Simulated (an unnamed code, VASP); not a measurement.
# GeSe2 in two plane-wave programs, part 2 of 2

Aim: how closely do two programs agree when they are given the same cell, functional and k mesh? The cell is taken from a series of runs on this material, whose earlier steps may have relaxed, scaled, displaced or heated it; both programs get it as it stands.

VASP 6.6.1 and the unnamed code.

So far: The structure; the unnamed code: zone-centre phonons, PBE.

**3. VASP: zone-centre phonons, PBE**

Level of this step: PBE; plane waves and PAW (Ge_d, Se) (VASP).

The same cell, functional, mesh and smearing now go to VASP, with its own data sets.

Lines of VASP's logs that name or quote its potential files are left out.

Contents of INCAR:

```
SYSTEM = GeSe2
PREC = Accurate
ENCUT = 500
EDIFF = 1E-08
NELM = 120
ISMEAR = 1
SIGMA = 0.2
LREAL = .FALSE.
ALGO = Normal
GGA = PE
NBANDS = 19
LORBIT = 11
LWAVE = .FALSE.
LCHARG = .FALSE.
ISIF = 2
LDIPOL = .TRUE.
IDIPOL = 3
DIPOL = 0.5 0.5 0.328
LVHAR = .TRUE.
IBRION = 8
LASPH = .TRUE.
GGA_COMPAT = .FALSE.
NELMDL = -8
KPAR = 2
```

Contents of POSCAR:

```
GeSe2
1.0
    3.6048155572      0.0000000000      0.0000000000
   -1.8024077786      3.1218618485      0.0000000000
    0.0000000000      0.0000000000     30.4600000000
Ge Se
1 2
Direct
    0.3333333333      0.6666666667      0.3282994091
    0.6666666667      0.3333333333      0.3832655187
    0.6666666667      0.3333333333      0.2733332995
```

Contents of KPOINTS:

```
Automatic mesh
0
Gamma
15 15 1
0 0 0
```

The projector-augmented-wave data sets are Ge_d and Se (PBE family, release 64).

Command:

```sh
$ mpirun -np 2 vasp_std
```

Numbers of over 12 decimals in the logs are rounded to 6 here.

Output:

```text
[banner, memory and clock lines left out]
running    2 mpi-ranks, on    1 nodes
 distrk:  each k-point on    1 cores,    2 groups
 distr:  one band on    1 cores,    1 groups

 POSCAR found type information on POSCAR GeSe
 POSCAR found :  2 types and       3 ions
 LDA part: xc-table for (Slater+PW92), standard interpolation
 POSCAR, INCAR and KPOINTS ok, starting setup
 FFT: planning ... GRIDC
 FFT: planning ... GRID_SOFT
 FFT: planning ... GRID
 WAVECAR not read
 entering main loop
       N       E                     dE             d eps       ncg     rms          rms(c)
DAV:   1     0.177496041405E+03    0.17750E+03   -0.10771E+04  1170   0.117E+03
DAV:   2     0.118450706584E+02   -0.16565E+03   -0.16116E+03  1402   0.226E+02
DAV:   3    -0.103431231484E+02   -0.22188E+02   -0.22089E+02  1311   0.101E+02
DAV:   4    -0.111349941698E+02   -0.79187E+00   -0.79010E+00  1408   0.241E+01
DAV:   5    -0.111683017624E+02   -0.33308E-01   -0.33306E-01  1520   0.474E+00
DAV:   6    -0.111686053680E+02   -0.30361E-03   -0.30360E-03  1438   0.409E-01
DAV:   7    -0.111686293044E+02   -0.23936E-04   -0.23936E-04  1588   0.112E-01
DAV:   8    -0.111686296549E+02   -0.35048E-06   -0.35037E-06  1484   0.107E-02    0.411E+00
DAV:   9    -0.110216374095E+02    0.14699E+00   -0.35547E-01  1495   0.605E+00    0.257E+00
DAV:  10    -0.110047160164E+02    0.16921E-01   -0.11853E-01  1086   0.175E+00    0.342E-01
DAV:  11    -0.110047624818E+02   -0.46465E-04   -0.90305E-03  1211   0.800E-01    0.185E-01
DAV:  12    -0.110048475921E+02   -0.85110E-04   -0.74980E-04  1197   0.177E-01    0.688E-02
DAV:  13    -0.110049114540E+02   -0.63862E-04   -0.24155E-04  1267   0.105E-01    0.258E-02
DAV:  14    -0.110049564415E+02   -0.44987E-04   -0.49520E-05  1081   0.523E-02    0.103E-02
[...]
DAV:  21    -0.110050392907E+02   -0.78548E-06   -0.48254E-09  1163   0.641E-04    0.181E-04
DAV:  22    -0.110050404395E+02   -0.11488E-05   -0.10240E-08   984   0.458E-04    0.108E-04
DAV:  23    -0.110050408697E+02   -0.43024E-06   -0.29900E-09  1089   0.440E-04    0.131E-04
DAV:  24    -0.110050410508E+02   -0.18108E-06   -0.13260E-09  1044   0.184E-04    0.592E-05
DAV:  25    -0.110050411568E+02   -0.10596E-06    0.12911E-09  1009   0.167E-04    0.568E-05
DAV:  26    -0.110050412307E+02   -0.73958E-07    0.13287E-09   944   0.104E-04    0.167E-05
DAV:  27    -0.110050412472E+02   -0.16517E-07    0.18070E-09   912   0.626E-05    0.126E-05
DAV:  28    -0.110050412500E+02   -0.27799E-08    0.19095E-09   765   0.397E-05
   1 F= -.11005041E+02 E0= -.11007893E+02  d E =0.855645E-02
 Linear response reoptimize wavefunctions to high precision
DAV:   1    -0.110050412514E+02   -0.13629E-08    0.19224E-09   900   0.257E-05
DAV:   2    -0.110050412513E+02    0.87311E-10    0.19371E-09   690   0.159E-05
DAV:   3    -0.110050412514E+02   -0.83674E-10    0.19374E-09   624   0.118E-05
 Linear response DOF=           4
 Linear response progress:
  Degree of freedom:   1/  4
       N       E                     dE             d eps       ncg     rms          rms(c)
RMM:   1    -0.183757342693E+00   -0.18376E+00    0.64659E+00  4868   0.532E+01
RMM:   2    -0.189689485188E+00   -0.59321E-02   -0.10317E-02  8014   0.741E-01    0.524E-02
RMM:   3    -0.189614500581E+00    0.74985E-04   -0.62212E-04  8391   0.220E-01    0.323E-02
RMM:   4    -0.189336270696E+00    0.27823E-03   -0.80311E-05  8499   0.930E-02    0.336E-03
RMM:   5    -0.189339398459E+00   -0.31278E-05   -0.10090E-05  9087   0.356E-02    0.178E-03
RMM:   6    -0.189351025975E+00   -0.11628E-04   -0.13008E-06  9296   0.141E-02    0.564E-04
RMM:   7    -0.189354593833E+00   -0.35679E-05   -0.66702E-08  9352   0.521E-03    0.242E-04
RMM:   8    -0.189355372848E+00   -0.77902E-06   -0.10404E-07  9298   0.232E-03    0.405E-05
RMM:   9    -0.189355727741E+00   -0.35489E-06   -0.99587E-08  9601   0.958E-04    0.248E-05
RMM:  10    -0.189355845325E+00   -0.11758E-06   -0.10246E-07  9543   0.460E-04    0.740E-06
RMM:  11    -0.189355960692E+00   -0.11537E-06   -0.15573E-07  9780   0.223E-04    0.358E-06
RMM:  12    -0.189355997593E+00   -0.36901E-07   -0.12338E-07  9905   0.119E-04    0.915E-07
RMM:  13    -0.189356013207E+00   -0.15614E-07   -0.13479E-07  9363   0.646E-05    0.324E-07
RMM:  14    -0.189356013849E+00   -0.64239E-09   -0.10726E-07  7810   0.385E-05    0.481E-07
[...]
RMM:  18    -0.189356017818E+00    0.96929E-09   -0.11484E-07  4019   0.101E-05    0.103E-06
RMM:  19    -0.189356018117E+00   -0.29878E-09   -0.11079E-07  3448   0.834E-06    0.100E-06
RMM:  20    -0.189356021562E+00   -0.34443E-08   -0.11452E-07  4001   0.731E-06    0.855E-07
RMM:  21    -0.189356024130E+00   -0.25681E-08   -0.10957E-07  5063   0.670E-06    0.693E-07
RMM:  22    -0.189356029840E+00   -0.57102E-08   -0.11438E-07  5733   0.626E-06    0.332E-07
RMM:  23    -0.189356029330E+00    0.50947E-09   -0.10845E-07  2483   0.542E-06    0.339E-07
RMM:  24    -0.189356029947E+00   -0.61631E-09   -0.11491E-07  2193   0.512E-06    0.354E-07
RMM:  25    -0.189356029220E+00    0.72646E-09   -0.10738E-07  2095   0.492E-06    0.368E-07
 first order change of Fermi-energy  -0.32340E-04
 force on displaced ion       1 direction 1 :  -2.759  -0.000   0.000
 Linear response progress:
  Degree of freedom:   2/  4
       N       E                     dE             d eps       ncg     rms          rms(c)
RMM:   1    -0.222213298920E+00   -0.22221E+00    0.70479E+00  1197   0.550E+01
RMM:   2    -0.255701386337E+00   -0.33488E-01   -0.38866E-02  2070   0.123E+00    0.699E-01
RMM:   3    -0.269645934853E+00   -0.13945E-01   -0.95183E-02  2180   0.971E-01    0.102E+00
RMM:   4    -0.206248987969E+00    0.63397E-01   -0.24058E-02  2196   0.538E-01    0.145E-01
RMM:   5    -0.205268113057E+00    0.98087E-03   -0.60448E-03  2223   0.281E-01    0.521E-02
RMM:   6    -0.205309566645E+00   -0.41454E-04   -0.99126E-04  2244   0.116E-01    0.442E-02
RMM:   7    -0.205304915990E+00    0.46507E-05   -0.49965E-04  2211   0.669E-02    0.163E-02
RMM:   8    -0.205309600504E+00   -0.46845E-05   -0.10153E-04  2130   0.270E-02    0.773E-03
RMM:   9    -0.205305750127E+00    0.38504E-05   -0.28387E-05  2139   0.128E-02    0.342E-03
RMM:  10    -0.205318789975E+00   -0.13040E-04   -0.89889E-06  1996   0.917E-03    0.286E-03
RMM:  11    -0.205335362458E+00   -0.16572E-04   -0.17911E-06  2180   0.458E-03    0.115E-03
RMM:  12    -0.205356208235E+00   -0.20846E-04   -0.32939E-07  2031   0.444E-03    0.917E-04
RMM:  13    -0.205355134489E+00    0.10737E-05   -0.13274E-06  2204   0.170E-03    0.575E-04
RMM:  14    -0.205352836205E+00    0.22983E-05   -0.17750E-06  2198   0.138E-03    0.479E-04
[...]
RMM:  19    -0.205348802849E+00    0.42245E-06   -0.99428E-08  2190   0.877E-05    0.254E-05
RMM:  20    -0.205348623062E+00    0.17979E-06    0.12028E-08  2247   0.533E-05    0.444E-06
RMM:  21    -0.205348549145E+00    0.73916E-07    0.27680E-08  2212   0.389E-05    0.753E-06
RMM:  22    -0.205348578362E+00   -0.29216E-07    0.31612E-08  2252   0.187E-05    0.497E-06
RMM:  23    -0.205348624976E+00   -0.46614E-07    0.14910E-08  2155   0.143E-05    0.217E-06
RMM:  24    -0.205348645028E+00   -0.20052E-07    0.22668E-08  2190   0.729E-06    0.255E-06
RMM:  25    -0.205348657143E+00   -0.12114E-07    0.11204E-08  2079   0.537E-06    0.696E-07
RMM:  26    -0.205348663162E+00   -0.60191E-08    0.93562E-09  1777   0.350E-06    0.119E-07
 first order change of Fermi-energy   0.43432E+00
 force on displaced ion       1 direction 3 :   0.000  -0.000   4.410
 Linear response progress:
  Degree of freedom:   3/  4
       N       E                     dE             d eps       ncg     rms          rms(c)
RMM:   1    -0.750675916787E-01   -0.75068E-01    0.48131E-02  9608   0.127E+00
RMM:   2    -0.750250142736E-01    0.42577E-04   -0.37638E-03  7500   0.321E-01    0.913E-02
RMM:   3    -0.752530426293E-01   -0.22803E-03   -0.16573E-04  7735   0.729E-02    0.478E-02
RMM:   4    -0.755713545394E-01   -0.31831E-03   -0.54911E-05  8506   0.431E-02    0.684E-03
RMM:   5    -0.755792442575E-01   -0.78897E-05   -0.19411E-06  8740   0.922E-03    0.201E-03
RMM:   6    -0.755785727127E-01    0.67154E-06   -0.11331E-07  8870   0.245E-03    0.939E-04
RMM:   7    -0.755842050487E-01   -0.56323E-05   -0.50191E-08  8875   0.109E-03    0.183E-04
RMM:   8    -0.755852071507E-01   -0.10021E-05   -0.38440E-08  8963   0.314E-04    0.952E-05
RMM:   9    -0.755855235118E-01   -0.31636E-06    0.35266E-08  8966   0.131E-04    0.446E-05
RMM:  10    -0.755854064349E-01    0.11708E-06    0.35492E-08  8741   0.959E-05    0.122E-05
RMM:  11    -0.755854850633E-01   -0.78628E-07    0.38268E-08  9444   0.309E-05    0.610E-06
RMM:  12    -0.755855382116E-01   -0.53148E-07    0.79502E-08  8742   0.188E-05    0.802E-07
RMM:  13    -0.755855364491E-01    0.17625E-08    0.73695E-08  8164   0.101E-05    0.398E-07
 first order change of Fermi-energy  -0.24901E-04
 force on displaced ion       2 direction 1 :   0.844   0.002  -0.000
 Linear response progress:
  Degree of freedom:   4/  4
       N       E                     dE             d eps       ncg     rms          rms(c)
RMM:   1    -0.140704388183E+00   -0.14070E+00   -0.27028E-02  2342   0.170E+00
RMM:   2    -0.117771168489E+00    0.22933E-01   -0.14150E-02  2057   0.573E-01    0.288E-01
RMM:   3    -0.121111286044E+00   -0.33401E-02   -0.16563E-02  2059   0.385E-01    0.390E-01
[... 12 lines left out ...]
RMM:  16    -0.111519181264E+00    0.73636E-06   -0.13138E-07  2199   0.997E-05    0.103E-05
RMM:  17    -0.111518627184E+00    0.55408E-06    0.56239E-08  2174   0.627E-05    0.423E-06
RMM:  18    -0.111518499865E+00    0.12732E-06    0.55341E-08  2167   0.285E-05    0.248E-06
RMM:  19    -0.111518483991E+00    0.15874E-07    0.56470E-08  2155   0.226E-05    0.142E-06
RMM:  20    -0.111518512406E+00   -0.28415E-07    0.56825E-08  1959   0.142E-05    0.106E-06
RMM:  21    -0.111518561559E+00   -0.49153E-07    0.59086E-08  2065   0.122E-05    0.807E-07
RMM:  22    -0.111518604094E+00   -0.42535E-07    0.54785E-08  1927   0.787E-06    0.472E-07
RMM:  23    -0.111518643093E+00   -0.38999E-07    0.57535E-08  1901   0.729E-06    0.351E-07
RMM:  24    -0.111518649076E+00   -0.59833E-08    0.50639E-08  1072   0.490E-06    0.129E-07
 first order change of Fermi-energy   0.23966E+00
 force on displaced ion       2 direction 3 :   0.000  -0.000  -8.624
 Linear response finished
```

Parts of OUTCAR (step 3):

```text
ion  position               nearest neighbor table
   1  0.333  0.667  0.328-   3 2.67   2 2.67   3 2.67   2 2.67   3 2.67   2 2.67
   2  0.667  0.333  0.383-   1 2.67   1 2.67   1 2.67
   3  0.667  0.333  0.273-   1 2.67   1 2.67   1 2.67

  LATTYP: Found a hexagonal cell.
 ALAT       =     3.6048155572
 C/A-ratio  =     8.4498081848

 Subroutine GETGRP returns: Found 12 space group operations
 (whereof  6 operations were pure point group operations)

The static configuration has the point symmetry C_3v.
 The point group associated with its full space group is D_3h.

 Found     27 irreducible k-points:

   k-points           NKPTS =     27   k-points in BZ     NKDIM =     27   number of bands    NBANDS=     19

   dimension x,y,z NGX =    28 NGY =   28 NGZ =  224
   dimension x,y,z NGXF=    56 NGYF=   56 NGZF=  448

   ENCUT  =  500.0 eV  36.75 Ry    6.06 a.u.   6.57  6.57 55.54*2*pi/ulx,y,z

   NELECT =      26.0000    total number of electrons

 k-points in reciprocal lattice and weights: Automatic mesh
   0.00000000  0.00000000  0.00000000       0.004
   0.06666667  0.00000000  0.00000000       0.027
   0.13333333  0.00000000  0.00000000       0.027
   0.20000000 -0.00000000  0.00000000       0.027
   0.26666667  0.00000000  0.00000000       0.027
   0.33333333  0.00000000  0.00000000       0.027
   0.40000000 -0.00000000  0.00000000       0.027
   0.46666667 -0.00000000  0.00000000       0.027
   0.06666667  0.06666667  0.00000000       0.027
[...]
0.33333333  0.26666667  0.00000000       0.053
   0.33333333  0.33333333  0.00000000       0.009

 dipolmoment           0.000000      0.000000     -0.000000 electrons x Angstroem

 average (electrostatic) potential at core
       1 -83.3513       2 -61.8229       3 -61.8229

  Total       -1.1252453     -1.1252453      0.0318113      0.0000000      0.0000000      0.0000000
  in kB       -5.2593391     -5.2593391      0.1486846      0.0000000      0.0000000      0.0000000
  external PRESSURE =      -3.4566645 kB  Pullay stress =       0.0000000 kB

  energy-cutoff  :      500.00
  volume of cell :      342.79
      direct lattice vectors                 reciprocal lattice vectors
     3.604815557  0.000000000  0.000000000     0.277406703  0.160160835  0.000000000
    -1.802407779  3.121861849  0.000000000     0.000000000  0.320321670  0.000000000
     0.000000000  0.000000000 30.460000000     0.000000000  0.000000000  0.032829941

 POSITION                                       TOTAL-FORCE (eV/Angst)
 -----------------------------------------------------------------------------------
     -0.00000      2.08124     10.00000        -0.000000      0.000000      0.000000
      1.80241      1.04062     11.67427         0.000000     -0.000000      0.014437
      1.80241      1.04062      8.32573         0.000000     -0.000000     -0.014437
 -----------------------------------------------------------------------------------
    total drift:                                0.000000     -0.000000     -0.000197

 Eigenvectors and eigenvalues of the dynamical matrix
 ----------------------------------------------------

   1 f  =    5.627958 THz    35.361504 2PiTHz  187.728475 cm-1    23.275354 meV
             X         Y         Z           dx          dy          dz
     -0.000000  2.081241 10.000000     0.000000    0.000000    0.000000
      1.802408  1.040621 11.674268    -0.000000   -0.000000   -0.707107
      1.802408  1.040621  8.325732    -0.000000   -0.000000    0.707107

   2 f  =    4.975208 THz    31.260157 2PiTHz  165.955092 cm-1    20.575800 meV
             X         Y         Z           dx          dy          dz
     -0.000000  2.081241 10.000000     0.000000    0.000000    0.267128
      1.802408  1.040621 11.674268    -0.000000   -0.000000   -0.681411
      1.802408  1.040621  8.325732    -0.000000   -0.000000   -0.681411

   3 f  =    3.677061 THz    23.103654 2PiTHz  122.653546 cm-1    15.207095 meV
             X         Y         Z           dx          dy          dz
     -0.000000  2.081241 10.000000    -0.000023   -0.828693    0.000000
      1.802408  1.040621 11.674268     0.000011    0.395770   -0.000000
      1.802408  1.040621  8.325732     0.000011    0.395770   -0.000000

   4 f  =    3.677061 THz    23.103654 2PiTHz  122.653546 cm-1    15.207095 meV
             X         Y         Z           dx          dy          dz
     -0.000000  2.081241 10.000000     0.828693   -0.000023    0.000000
      1.802408  1.040621 11.674268    -0.395770    0.000011   -0.000000
      1.802408  1.040621  8.325732    -0.395770    0.000011    0.000000

   5 f/i=    0.006742 THz     0.042359 2PiTHz    0.224878 cm-1     0.027881 meV
             X         Y         Z           dx          dy          dz
     -0.000000  2.081241 10.000000     0.490012   -0.270474   -0.000000
      1.802408  1.040621 11.674268     0.513012   -0.283169    0.000000
      1.802408  1.040621  8.325732     0.513012   -0.283169   -0.000000

   6 f/i=    0.006742 THz     0.042359 2PiTHz    0.224878 cm-1     0.027881 meV
             X         Y         Z           dx          dy          dz
     -0.000000  2.081241 10.000000     0.270474    0.490012    0.000000
      1.802408  1.040621 11.674268     0.283169    0.513012    0.000000
      1.802408  1.040621  8.325732     0.283169    0.513012   -0.000000

   7 f/i=    3.075584 THz    19.324465 2PiTHz  102.590445 cm-1    12.719588 meV
             X         Y         Z           dx          dy          dz
     -0.000000  2.081241 10.000000     0.000000   -0.000000    0.000000
      1.802408  1.040621 11.674268     0.707107   -0.000009   -0.000000
      1.802408  1.040621  8.325732    -0.707107    0.000009    0.000000

   8 f/i=    3.075584 THz    19.324465 2PiTHz  102.590445 cm-1    12.719588 meV
             X         Y         Z           dx          dy          dz
     -0.000000  2.081241 10.000000     0.000000   -0.000000    0.000000
      1.802408  1.040621 11.674268    -0.000009   -0.707107    0.000000
      1.802408  1.040621  8.325732     0.000009    0.707107   -0.000000

   9 f/i=    4.229177 THz    26.572701 2PiTHz  141.070150 cm-1    17.490462 meV
             X         Y         Z           dx          dy          dz
     -0.000000  2.081241 10.000000    -0.000000   -0.000000   -0.963661
      1.802408  1.040621 11.674268     0.000000    0.000000   -0.188888
      1.802408  1.040621  8.325732    -0.000000   -0.000000   -0.188888

 ELASTIC MODULI CONTR FROM IONIC RELAXATION (kBar)
 Direction    XX          YY          ZZ          XY          YZ          ZX
 --------------------------------------------------------------------------------
 XX         -49.4320    -49.3976   -148.4514     -0.0000      0.0000     -0.0000
 YY         -49.3976    -49.4320   -148.4514     -0.0000      0.0000     -0.0000
 ZZ        -148.4514   -148.4514   -445.9756     -0.0000      0.0000     -0.0000
 XY          -0.0000     -0.0000     -0.0000     -0.0172      0.0000     -0.0000
 YZ           0.0000      0.0000      0.0000      0.0000     -0.0000      0.0000
 ZX          -0.0000     -0.0000     -0.0000     -0.0000     -0.0000      0.0000
 --------------------------------------------------------------------------------

 vacuum level on the upper side and lower side of the slab         1.937         1.937
```

Energies printed during the response cycles are not total energies of the cell.

**4. Comparison**

Known differences besides the potentials themselves: the unnamed code cuts the interaction across the vacuum, VASP repeats the sheet with a dipole correction (LDIPOL); the data sets hold 46 valence electrons in the unnamed code (on its PAW soft_1 files) and 26 in VASP; the cutoff is 420 eV in the unnamed code and 500 eV in VASP. Total energies have different zeros and are not compared.

The two programs side by side:

| quantity | unnamed code | VASP | difference |
| --- | --- | --- | --- |
| frequency 3 of the sorted lists (cm⁻¹) | 0.0 | -102.6 | +102.6 |

That frequency is where the two lists differ most. Here are all the zone-centre modes by rising frequency (cm⁻¹; imaginary ones negative). Three are rigid translations and should lie at zero:

| program | modes |
| --- | --- |
| unnamed code | -102.3, -102.3, 0.0, 0.0, 0.0, 121.8, 121.8, 173.2, 187.1 |
| VASP | -141.1, -102.6, -102.6, -0.2, -0.2, 122.7, 122.7, 166.0, 187.7 |

Not compared: the zone-centre modes one by one (VASP has an acoustic mode far from zero). Where the cell holds vacuum, a pressure given here is an average over it and none of the material.

**5. What came out**

| Item | Value |
| --- | --- |
| difference in frequency 3 of the sorted lists (zone-centre phonons, PBE) | 103 cm⁻¹ |

**Reading.** The difference in frequency 3 of the sorted lists is 103 cm⁻¹ (zone-centre phonons, PBE). The data sets hold unlike numbers of valence electrons (46 in the unnamed code and 26 in VASP), so part of the differences may come from the potentials. What causes the difference of the zone-centre phonons, PBE pair stays open here. Such differences can come from data sets, numerical settings and the points named under the comparisons, not from the functional's error against experiment.

**Going back: the dipole correction in a response run**

The input of VASP's phonon run in step 3 combines linear response (IBRION = 8) with the dipole correction (LDIPOL). VASP doesn't warn of that, but in this version the combination can spoil the modes that move atoms along the normal. The modes show it: a free slab can be moved in any direction at no cost, so three of them must be zero, yet only two lie within 10 cm⁻¹ of zero.

The rerun leaves the dipole correction out. Changes to INCAR:

```diff
-LDIPOL = .TRUE.
-IDIPOL = 3
-DIPOL = 0.5 0.5 0.328
-LVHAR = .TRUE.
-KPAR = 2
+KPAR = 4
```

KPAR shares the k points among the ranks. The runs of the test:

| run | LDIPOL |
| --- | --- |
| first run | on |
| rerun | off |
| finite displacements | on |

The modes in cm⁻¹, with imaginary ones negative and each column sorted, so that a row need not be the same vibration throughout:

| no. | first run | rerun | finite displacements | unnamed code, unchanged |
| --- | --- | --- | --- | --- |
| 1 | -141.1 | -102.6 | -102.4 | -102.3 |
| 2 | -102.6 | -102.6 | -102.4 | -102.3 |
| 3 | -102.6 | -0.3 | -0.4 | 0.0 |
| 4 | -0.2 | -0.2 | -0.4 | 0.0 |
| 5 | -0.2 | -0.2 | -0.1 | 0.0 |
| 6 | 122.7 | 122.7 | 122.9 | 121.8 |
| 7 | 122.7 | 122.7 | 122.9 | 121.8 |
| 8 | 166.0 | 173.2 | 173.8 | 173.2 |
| 9 | 187.7 | 187.6 | 187.5 | 187.1 |

Finite displacements (IBRION = 6) are an independent check, and do work with the dipole correction. Row by row, the rerun and that check differ by at most 0.6 cm⁻¹. The first run was on 2 MPI ranks of Intel Xeon 6975P-C (Granite Rapids), shared host. The new runs used another build of VASP 6.6.1, on 4 MPI ranks of AMD EPYC (Zen 4) in a virtual machine, shared host.

Row by row, the first run and the rerun differ most at no. 1 (-141.1 against -102.6 cm⁻¹), no. 3 (-102.6 against -0.3 cm⁻¹) and no. 8 (166.0 against 173.2 cm⁻¹). Row by row, the rerun and the unnamed code differ by at most 0.9 cm⁻¹. The new values replace the first ones. The other numbers above are still those of the first settings.

[Lines on the potential files, build, host, timing and source positions are cut from VASP's logs without a mark.]

[Logs are printed without paths, hosts, clocks, repeated set-up lines and the standing remarks that a program may print on its own settings, such as how far it seeks lower states.]

[Hosts, paths, dates, database ids (printed as entryN), source tags and the programs' standing remarks are cut or masked in the printed files.]

[VASP runs that did not converge can be left out without a line of their own.]
